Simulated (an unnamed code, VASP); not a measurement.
# SnS2 in two plane-wave programs

Aim: how closely do two programs agree when they are given the same cell, functional and k mesh? The cell is taken from a series of runs on this material, whose earlier steps may have relaxed, scaled, displaced or heated it; both programs get it as it stands.

Calculated with the unnamed code; plane waves, with VASP 6.6.1 beside it; PBE.

## (1) The starting structure

The cell holds 3 atoms: 1 Sn and 2 S. Its edges and angles: a = 3.579 Å, b = 3.579 Å, c = 30.000 Å, α = 90.0°, β = 90.0°, γ = 120.0°. Vacuum lies along c.

Coordinates:

```cif
data_structure
_symmetry_space_group_name_H-M 'P 1'
_symmetry_Int_Tables_number 1
_cell_length_a 3.5785
_cell_length_b 3.5785
_cell_length_c 30.0000
_cell_angle_alpha 90.000
_cell_angle_beta 90.000
_cell_angle_gamma 120.000
_cell_volume 332.71
loop_
_atom_site_label
_atom_site_type_symbol
_atom_site_fract_x
_atom_site_fract_y
_atom_site_fract_z
_atom_site_occupancy
Sn1 Sn 0.33333 0.66667 0.33333 1
S2 S 0.66667 0.33333 0.38731 1
S3 S 0.66667 0.33333 0.27935 1
```

## (2) VASP: zone-centre phonons, PBE, pair 1

Second derivatives magnify differences that forces hide, and they need a tight electronic threshold.

Lines of VASP's logs that name or quote its potential files are left out.

INCAR

```
SYSTEM = SnS2
PREC = Accurate
ENCUT = 500
EDIFF = 1E-08
NELM = 120
ISMEAR = 0
SIGMA = 0.01
LREAL = .FALSE.
ALGO = Normal
GGA = PE
NBANDS = 19
LORBIT = 11
LWAVE = .FALSE.
LCHARG = .FALSE.
ISIF = 2
LDIPOL = .TRUE.
IDIPOL = 3
DIPOL = 0.5 0.5 0.333
LVHAR = .TRUE.
IBRION = 8
LASPH = .TRUE.
GGA_COMPAT = .FALSE.
EFERMI = MIDGAP
NELMDL = -8
KPAR = 2
```

POSCAR

```
SnS2
1.0
    3.5785367058      0.0000000000      0.0000000000
   -1.7892683529      3.0991036956      0.0000000000
    0.0000000000      0.0000000000     30.0000000000
Sn S
1 2
Direct
    0.3333333333      0.6666666667      0.3333333333
    0.6666666667      0.3333333333      0.3873117531
    0.6666666667      0.3333333333      0.2793549136
```

KPOINTS

```
Automatic mesh
0
Gamma
9 9 1
0 0 0
```

Potentials, in the order of the species: Sn_d and S (PBE family, release 64).

Started as:

```console
$ mpirun -np 2 vasp_std
```

Numbers of over 12 decimals in the logs are rounded to 6 here.

Output:

```text
[banner, memory and clock lines left out]
running    2 mpi-ranks, on    1 nodes
 distrk:  each k-point on    1 cores,    2 groups
 distr:  one band on    1 cores,    1 groups

 POSCAR found type information on POSCAR SnS
 POSCAR found :  2 types and       3 ions
 LDA part: xc-table for (Slater+PW92), standard interpolation
 POSCAR, INCAR and KPOINTS ok, starting setup
 FFT: planning ... GRIDC
 FFT: planning ... GRID_SOFT
 FFT: planning ... GRID
 WAVECAR not read
 entering main loop
       N       E                     dE             d eps       ncg     rms          rms(c)
DAV:   1     0.184231253596E+03    0.18423E+03   -0.10581E+04   544   0.102E+03
DAV:   2     0.116148404428E+02   -0.17262E+03   -0.16751E+03   610   0.221E+02
DAV:   3    -0.122866223905E+02   -0.23901E+02   -0.23594E+02   585   0.950E+01
DAV:   4    -0.129717938497E+02   -0.68517E+00   -0.68427E+00   682   0.194E+01
DAV:   5    -0.129849958341E+02   -0.13202E-01   -0.13201E-01   681   0.263E+00
DAV:   6    -0.129854785176E+02   -0.48268E-03   -0.48268E-03   681   0.391E-01
DAV:   7    -0.129854846388E+02   -0.61212E-05   -0.61211E-05   700   0.458E-02
DAV:   8    -0.129854848454E+02   -0.20651E-06   -0.20649E-06   692   0.737E-03    0.817E+00
DAV:   9    -0.123827323572E+02    0.60275E+00   -0.14480E+00   690   0.120E+01    0.601E+00
DAV:  10    -0.123576020874E+02    0.25130E-01   -0.47925E-01   562   0.419E+00    0.910E-01
DAV:  11    -0.123476632281E+02    0.99389E-02   -0.69402E-02   620   0.237E+00    0.679E-01
DAV:  12    -0.123479058985E+02   -0.24267E-03   -0.46531E-03   512   0.450E-01    0.175E-01
DAV:  13    -0.123479452106E+02   -0.39312E-04   -0.66139E-04   692   0.221E-01    0.112E-01
DAV:  14    -0.123480229821E+02   -0.77771E-04   -0.14710E-04   536   0.735E-02    0.372E-02
[...]
DAV:  21    -0.123481049744E+02   -0.34830E-05   -0.99143E-08   487   0.933E-04    0.126E-03
DAV:  22    -0.123481057126E+02   -0.73829E-06   -0.17036E-08   527   0.577E-04    0.158E-04
DAV:  23    -0.123481062154E+02   -0.50274E-06   -0.40625E-09   475   0.338E-04    0.315E-04
DAV:  24    -0.123481066455E+02   -0.43009E-06   -0.55980E-09   459   0.224E-04    0.955E-05
DAV:  25    -0.123481068462E+02   -0.20074E-06   -0.19142E-09   467   0.135E-04    0.946E-05
DAV:  26    -0.123481069212E+02   -0.74986E-07   -0.14858E-10   464   0.765E-05    0.673E-05
DAV:  27    -0.123481069354E+02   -0.14169E-07    0.23274E-10   444   0.662E-05    0.196E-05
DAV:  28    -0.123481069426E+02   -0.72555E-08    0.28270E-10   379   0.367E-05
   1 F= -.12348107E+02 E0= -.12348107E+02  d E =0.000000E+00
 Linear response reoptimize wavefunctions to high precision
DAV:   1    -0.123481069474E+02   -0.47421E-08    0.24912E-10   470   0.267E-05
DAV:   2    -0.123481069473E+02    0.45475E-10    0.27947E-10   377   0.992E-06
 Linear response DOF=           4
 Linear response progress:
  Degree of freedom:   1/  4
       N       E                     dE             d eps       ncg     rms          rms(c)
RMM:   1    -0.205794537149E+00   -0.20579E+00    0.10098E+00  1829   0.147E+01
RMM:   2    -0.210951052029E+00   -0.51565E-02   -0.16506E-02  2758   0.102E+00    0.907E-02
RMM:   3    -0.210802137267E+00    0.14891E-03   -0.14647E-03  2946   0.262E-01    0.503E-02
RMM:   4    -0.210449473298E+00    0.35266E-03   -0.14043E-04  3047   0.927E-02    0.215E-02
RMM:   5    -0.210305929463E+00    0.14354E-03   -0.26156E-05  3037   0.370E-02    0.553E-03
RMM:   6    -0.210307591645E+00   -0.16622E-05   -0.32932E-06  3343   0.148E-02    0.220E-03
RMM:   7    -0.210315194872E+00   -0.76032E-05   -0.44537E-07  3356   0.583E-03    0.422E-04
RMM:   8    -0.210318726878E+00   -0.35320E-05   -0.34374E-09  3505   0.250E-03    0.756E-05
RMM:   9    -0.210319180970E+00   -0.45409E-06    0.19000E-07  3393   0.103E-03    0.461E-05
RMM:  10    -0.210319205436E+00   -0.24466E-07    0.95274E-08  3528   0.485E-04    0.136E-05
RMM:  11    -0.210319229750E+00   -0.24314E-07    0.48496E-08  3448   0.218E-04    0.772E-06
RMM:  12    -0.210319211855E+00    0.17895E-07    0.31754E-08  3461   0.107E-04    0.397E-06
RMM:  13    -0.210319166207E+00    0.45648E-07    0.16187E-08  3495   0.541E-05    0.287E-06
RMM:  14    -0.210319154767E+00    0.11440E-07    0.11560E-08  3309   0.281E-05    0.806E-07
RMM:  15    -0.210319148121E+00    0.66465E-08    0.67478E-09  3036   0.152E-05    0.421E-07
 first order change of Fermi-energy  -0.19191E+00
 force on displaced ion       1 direction 1 :  -5.482  -0.000   0.000
 Linear response progress:
  Degree of freedom:   2/  4
       N       E                     dE             d eps       ncg     rms          rms(c)
RMM:   1    -0.263089635437E+00   -0.26309E+00    0.15658E+00   615   0.150E+01
RMM:   2    -0.265736324633E+00   -0.26467E-02   -0.37220E-02   902   0.139E+00    0.536E-01
RMM:   3    -0.240079020322E+00    0.25657E-01   -0.51956E-02   932   0.840E-01    0.381E-01
RMM:   4    -0.232717583898E+00    0.73614E-02   -0.57396E-03   912   0.357E-01    0.150E-01
RMM:   5    -0.231483748874E+00    0.12338E-02   -0.16377E-03   922   0.175E-01    0.131E-01
RMM:   6    -0.231319108136E+00    0.16464E-03   -0.14505E-04   953   0.581E-02    0.701E-02
RMM:   7    -0.230728193258E+00    0.59091E-03   -0.58057E-04   900   0.114E-01    0.323E-02
RMM:   8    -0.230737116540E+00   -0.89233E-05   -0.14389E-05   966   0.294E-02    0.157E-02
RMM:   9    -0.230758618521E+00   -0.21502E-04   -0.20604E-05   907   0.160E-02    0.139E-02
RMM:  10    -0.230820437872E+00   -0.61819E-04   -0.88799E-06   913   0.110E-02    0.175E-02
RMM:  11    -0.230846070889E+00   -0.25633E-04   -0.88200E-06   892   0.714E-03    0.982E-03
RMM:  12    -0.230863942920E+00   -0.17872E-04   -0.21483E-06   934   0.369E-03    0.610E-03
RMM:  13    -0.230871011331E+00   -0.70684E-05   -0.48945E-06   957   0.259E-03    0.437E-03
RMM:  14    -0.230871430122E+00   -0.41879E-06   -0.28382E-06   958   0.128E-03    0.256E-03
RMM:  15    -0.230869960291E+00    0.14698E-05    0.12030E-06   943   0.877E-04    0.134E-03
RMM:  16    -0.230868140592E+00    0.18197E-05   -0.96263E-08   957   0.405E-04    0.933E-04
RMM:  17    -0.230866341631E+00    0.17990E-05    0.11280E-07   943   0.259E-04    0.382E-04
RMM:  18    -0.230865401108E+00    0.94052E-06   -0.51539E-08   936   0.142E-04    0.172E-04
RMM:  19    -0.230864840751E+00    0.56036E-06   -0.22041E-07   907   0.919E-05    0.970E-05
RMM:  20    -0.230864752611E+00    0.88140E-07    0.14468E-07   964   0.405E-05    0.857E-05
RMM:  21    -0.230864725911E+00    0.26700E-07   -0.97921E-09   870   0.318E-05    0.591E-05
RMM:  22    -0.230864724108E+00    0.18029E-08   -0.29216E-08   928   0.172E-05    0.419E-05
 first order change of Fermi-energy   0.13563E+00
 force on displaced ion       1 direction 3 :   0.000   0.000 -11.163
 Linear response progress:
  Degree of freedom:   3/  4
       N       E                     dE             d eps       ncg     rms          rms(c)
RMM:   1    -0.100518222947E+00   -0.10052E+00    0.61597E-03  3573   0.179E+00
RMM:   2    -0.997988227101E-01    0.71940E-03   -0.41076E-03  2740   0.413E-01    0.124E-01
RMM:   3    -0.100247140007E+00   -0.44832E-03   -0.38675E-04  2993   0.127E-01    0.582E-02
RMM:   4    -0.100684563833E+00   -0.43742E-03   -0.91802E-05  3043   0.570E-02    0.142E-02
RMM:   5    -0.100765419859E+00   -0.80856E-04   -0.84128E-06  3188   0.185E-02    0.663E-03
RMM:   6    -0.100749193871E+00    0.16226E-04   -0.94288E-07  3165   0.572E-03    0.306E-03
RMM:   7    -0.100764784470E+00   -0.15591E-04    0.68023E-08  3156   0.255E-03    0.467E-04
RMM:   8    -0.100763303115E+00    0.14814E-05    0.30156E-07  3423   0.744E-04    0.150E-04
RMM:   9    -0.100762542648E+00    0.76047E-06    0.26679E-07  3222   0.242E-04    0.334E-05
RMM:  10    -0.100762870083E+00   -0.32744E-06    0.92762E-08  3479   0.910E-05    0.206E-05
RMM:  11    -0.100762999418E+00   -0.12933E-06    0.18577E-07  3391   0.368E-05    0.134E-05
RMM:  12    -0.100762994665E+00    0.47528E-08    0.12370E-07  3256   0.181E-05    0.417E-06
RMM:  13    -0.100763002810E+00   -0.81446E-08    0.39167E-09  3419   0.726E-06    0.989E-07
 first order change of Fermi-energy   0.95860E-01
 force on displaced ion       2 direction 1 :  -0.595  -0.001  -0.000
 Linear response progress:
  Degree of freedom:   4/  4
       N       E                     dE             d eps       ncg     rms          rms(c)
RMM:   1    -0.168880041009E+00   -0.16888E+00   -0.10245E-01  1090   0.220E+00
RMM:   2    -0.136796329764E+00    0.32084E-01   -0.16125E-02   940   0.679E-01    0.265E-01
RMM:   3    -0.134796697224E+00    0.19996E-02   -0.54251E-03   864   0.282E-01    0.152E-01
RMM:   4    -0.134263708437E+00    0.53299E-03   -0.67881E-04   876   0.126E-01    0.542E-02
RMM:   5    -0.134393879511E+00   -0.13017E-03   -0.79623E-05   951   0.460E-02    0.275E-02
RMM:   6    -0.134570074732E+00   -0.17620E-03   -0.19725E-05   905   0.208E-02    0.900E-03
RMM:   7    -0.134666730087E+00   -0.96655E-04   -0.46912E-06   925   0.925E-03    0.349E-03
RMM:   8    -0.134735543887E+00   -0.68814E-04   -0.20098E-06   886   0.489E-03    0.167E-03
RMM:   9    -0.134767130147E+00   -0.31586E-04   -0.13445E-06   902   0.254E-03    0.944E-04
RMM:  10    -0.134804243031E+00   -0.37113E-04    0.13178E-06   898   0.283E-03    0.515E-04
RMM:  11    -0.134809617933E+00   -0.53749E-05   -0.41037E-07   958   0.101E-03    0.236E-04
RMM:  12    -0.134813526955E+00   -0.39090E-05   -0.27260E-06   952   0.103E-03    0.122E-04
RMM:  13    -0.134813512490E+00    0.14465E-07   -0.46521E-07   933   0.471E-04    0.777E-05
RMM:  14    -0.134812157895E+00    0.13546E-05    0.11175E-07   916   0.413E-04    0.599E-05
RMM:  15    -0.134810987109E+00    0.11708E-05   -0.29774E-07   968   0.147E-04    0.366E-05
RMM:  16    -0.134810151744E+00    0.83536E-06    0.18595E-07   912   0.123E-04    0.135E-05
RMM:  17    -0.134809578242E+00    0.57350E-06    0.79632E-08   901   0.790E-05    0.890E-06
RMM:  18    -0.134809409580E+00    0.16866E-06    0.12862E-07   875   0.507E-05    0.275E-06
RMM:  19    -0.134809411457E+00   -0.18772E-08    0.29084E-08   946   0.228E-05    0.175E-06
 first order change of Fermi-energy   0.16937E+00
 force on displaced ion       2 direction 3 :  -0.000   0.000 -13.322
 Linear response finished
```

OUTCAR, selected parts (step 2):

```text
ion  position               nearest neighbor table
   1  0.333  0.667  0.333-   3 2.63   3 2.63   3 2.63   2 2.63   2 2.63   2 2.63
   2  0.667  0.333  0.387-   1 2.63   1 2.63   1 2.63
   3  0.667  0.333  0.279-   1 2.63   1 2.63   1 2.63

  LATTYP: Found a hexagonal cell.
 ALAT       =     3.5785367058
 C/A-ratio  =     8.3833148760

 Subroutine GETGRP returns: Found 12 space group operations
 (whereof  6 operations were pure point group operations)

The static configuration has the point symmetry C_3v.
 The point group associated with its full space group is D_3h.

 Found     12 irreducible k-points:

   k-points           NKPTS =     12   k-points in BZ     NKDIM =     12   number of bands    NBANDS=     19

   dimension x,y,z NGX =    28 NGY =   28 NGZ =  224
   dimension x,y,z NGXF=    56 NGYF=   56 NGZF=  448

   ENCUT  =  500.0 eV  36.75 Ry    6.06 a.u.   6.52  6.52 54.70*2*pi/ulx,y,z

   NELECT =      26.0000    total number of electrons

 k-points in reciprocal lattice and weights: Automatic mesh
   0.00000000  0.00000000  0.00000000       0.012
   0.11111111 -0.00000000  0.00000000       0.074
   0.22222222  0.00000000  0.00000000       0.074
   0.33333333  0.00000000  0.00000000       0.074
   0.44444444  0.00000000  0.00000000       0.074
   0.11111111  0.11111111  0.00000000       0.074
   0.22222222  0.11111111  0.00000000       0.148
   0.33333333  0.11111111  0.00000000       0.148
   0.44444444  0.11111111  0.00000000       0.074
   0.22222222  0.22222222  0.00000000       0.074
   0.33333333  0.22222222  0.00000000       0.148
   0.33333333  0.33333333  0.00000000       0.025

 dipolmoment           0.000000      0.000000      0.000000 electrons x Angstroem

 average (electrostatic) potential at core
       1-111.0297       2 -94.7635       3 -94.7635

  Total        0.7620354      0.7620354     -0.0595272      0.0000000     -0.0000000     -0.0000000
  in kB        3.6696353      3.6696353     -0.2866572      0.0000000     -0.0000000     -0.0000000
  external PRESSURE =       2.3508711 kB  Pullay stress =       0.0000000 kB

  energy-cutoff  :      500.00
  volume of cell :      332.71
      direct lattice vectors                 reciprocal lattice vectors
     3.578536706  0.000000000  0.000000000     0.279443829  0.161336970  0.000000000
    -1.789268353  3.099103696  0.000000000     0.000000000  0.322673940  0.000000000
     0.000000000  0.000000000 30.000000000     0.000000000  0.000000000  0.033333333

 POSITION                                       TOTAL-FORCE (eV/Angst)
 -----------------------------------------------------------------------------------
     -0.00000      2.06607     10.00000         0.000000      0.000000      0.000000
      1.78927      1.03303     11.61935        -0.000000      0.000000     -0.010458
      1.78927      1.03303      8.38065        -0.000000      0.000000      0.010458
 -----------------------------------------------------------------------------------
    total drift:                               -0.000000     -0.000000      0.000057

 Eigenvectors and eigenvalues of the dynamical matrix
 ----------------------------------------------------

   1 f  =   10.825963 THz    68.021534 2PiTHz  361.115270 cm-1    44.772567 meV
             X         Y         Z           dx          dy          dz
     -0.000000  2.066069 10.000000    -0.000000   -0.000000   -0.463223
      1.789268  1.033035 11.619353    -0.000000    0.000000    0.626667
      1.789268  1.033035  8.380647     0.000000   -0.000000    0.626667

   2 f  =   10.564938 THz    66.381461 2PiTHz  352.408385 cm-1    43.693051 meV
             X         Y         Z           dx          dy          dz
     -0.000000  2.066069 10.000000    -0.000000    0.000000   -0.000000
      1.789268  1.033035 11.619353    -0.000000    0.000000    0.707107
      1.789268  1.033035  8.380647     0.000000   -0.000000   -0.707107

   3 f  =    5.666159 THz    35.601526 2PiTHz  189.002714 cm-1    23.433339 meV
             X         Y         Z           dx          dy          dz
     -0.000000  2.066069 10.000000     0.000000    0.592908    0.000000
      1.789268  1.033035 11.619353    -0.000000   -0.569412   -0.000000
      1.789268  1.033035  8.380647     0.000000   -0.569412    0.000000

   4 f  =    5.666159 THz    35.601526 2PiTHz  189.002714 cm-1    23.433339 meV
             X         Y         Z           dx          dy          dz
     -0.000000  2.066069 10.000000    -0.592908   -0.000000   -0.000000
      1.789268  1.033035 11.619353     0.569412   -0.000000    0.000000
      1.789268  1.033035  8.380647     0.569412    0.000000    0.000000

   5 f/i=    0.004685 THz     0.029439 2PiTHz    0.156284 cm-1     0.019377 meV
             X         Y         Z           dx          dy          dz
     -0.000000  2.066069 10.000000     0.487252   -0.641128    0.000000
      1.789268  1.033035 11.619353     0.253679   -0.333792    0.000000
      1.789268  1.033035  8.380647     0.253679   -0.333792    0.000000

   6 f/i=    0.004685 THz     0.029439 2PiTHz    0.156284 cm-1     0.019377 meV
             X         Y         Z           dx          dy          dz
     -0.000000  2.066069 10.000000     0.641128    0.487252   -0.000000
      1.789268  1.033035 11.619353     0.333792    0.253679    0.000000
      1.789268  1.033035  8.380647     0.333792    0.253679    0.000000

   7 f/i=    1.660666 THz    10.434271 2PiTHz   55.393848 cm-1     6.867959 meV
             X         Y         Z           dx          dy          dz
     -0.000000  2.066069 10.000000    -0.000000    0.000000    0.886242
      1.789268  1.033035 11.619353    -0.000000    0.000000    0.327548
      1.789268  1.033035  8.380647     0.000000   -0.000000    0.327548

   8 f/i=    3.428761 THz    21.543543 2PiTHz  114.371168 cm-1    14.180211 meV
             X         Y         Z           dx          dy          dz
     -0.000000  2.066069 10.000000     0.000000    0.000000    0.000000
      1.789268  1.033035 11.619353     0.707107   -0.000122   -0.000000
      1.789268  1.033035  8.380647    -0.707107    0.000122    0.000000

   9 f/i=    3.428761 THz    21.543543 2PiTHz  114.371168 cm-1    14.180211 meV
             X         Y         Z           dx          dy          dz
     -0.000000  2.066069 10.000000    -0.000000    0.000000    0.000000
      1.789268  1.033035 11.619353     0.000122    0.707107   -0.000000
      1.789268  1.033035  8.380647    -0.000122   -0.707107    0.000000

 ELASTIC MODULI CONTR FROM IONIC RELAXATION (kBar)
 Direction    XX          YY          ZZ          XY          YZ          ZX
 --------------------------------------------------------------------------------
 XX         -12.6546     -9.2451    -67.2596     -0.0000     -0.0000      0.0000
 YY          -9.2451    -12.6546    -67.2596      0.0000      0.0000      0.0000
 ZZ         -67.2596    -67.2596   -413.1418      0.0000     -0.0000      0.0000
 XY          -0.0000      0.0000      0.0000     -1.7048     -0.0000      0.0000
 YZ          -0.0000      0.0000     -0.0000     -0.0000      0.0000     -0.0000
 ZX           0.0000      0.0000      0.0000     -0.0000     -0.0000      0.0000
 --------------------------------------------------------------------------------

 vacuum level on the upper side and lower side of the slab         2.333         2.333
```

The gap is read on the k-mesh alone, so it is an upper bound where the band edges lie off the mesh. Energies printed during the response cycles are not total energies of the cell.

## Rerun: the dipole correction in a response run

The input of VASP's phonon run in step 2 combines linear response (IBRION = 8) with the dipole correction (LDIPOL). VASP doesn't warn of that, but in this version the combination can spoil the modes that move atoms along the normal. The modes show it: a free slab can be moved in any direction at no cost, so three of them must be zero, yet only two lie within 10 cm⁻¹ of zero.

The rerun leaves the dipole correction out. Changes to INCAR:

```diff
-LDIPOL = .TRUE.
-IDIPOL = 3
-DIPOL = 0.5 0.5 0.333
-LVHAR = .TRUE.
-KPAR = 2
+KPAR = 4
```

KPAR shares the k points among the ranks. The runs side by side:

| run | LDIPOL |
| --- | --- |
| first run | on |
| rerun | off |
| finite displacements | on |

The modes in cm⁻¹, with imaginary ones negative and each column sorted, so that a row need not be the same vibration throughout:

| no. | first run | rerun | finite displacements |
| --- | --- | --- | --- |
| 1 | -114.4 | -114.4 | -114.4 |
| 2 | -114.4 | -114.4 | -114.4 |
| 3 | -55.4 | -0.2 | -0.1 |
| 4 | -0.2 | -0.2 | -0.1 |
| 5 | -0.2 | -0.2 | -0.1 |
| 6 | 189.0 | 189.0 | 189.0 |
| 7 | 189.0 | 189.0 | 189.0 |
| 8 | 352.4 | 342.9 | 343.6 |
| 9 | 361.1 | 352.3 | 352.2 |

Finite displacements (IBRION = 6) are an independent check, and do work with the dipole correction. Row by row, the rerun and that check differ by at most 0.7 cm⁻¹. The first run was on 2 MPI ranks of Intel Xeon 6975P-C (Granite Rapids), shared host. The new runs used another build of VASP 6.6.1, on 4 MPI ranks of AMD EPYC (Zen 4) in a virtual machine, shared host.

Row by row, the first run and the rerun differ most at no. 3 (-55.4 against -0.2 cm⁻¹), no. 8 (352.4 against 342.9 cm⁻¹) and no. 9 (361.1 against 352.3 cm⁻¹). The new values replace the first ones. The other numbers above are still those of the first settings.

[end of part 1 of 3]

[Lines on the potential files, build, host, timing and source positions are cut from VASP's logs without a mark.]

[Logs are printed without paths, hosts, clocks, repeated set-up lines and the standing remarks that a program may print on its own settings, such as how far it seeks lower states.]

[Hosts, paths, dates, database ids (printed as entryN), source tags and the programs' standing remarks are cut or masked in the printed files.]

[VASP runs that did not converge can be left out without a line of their own.]
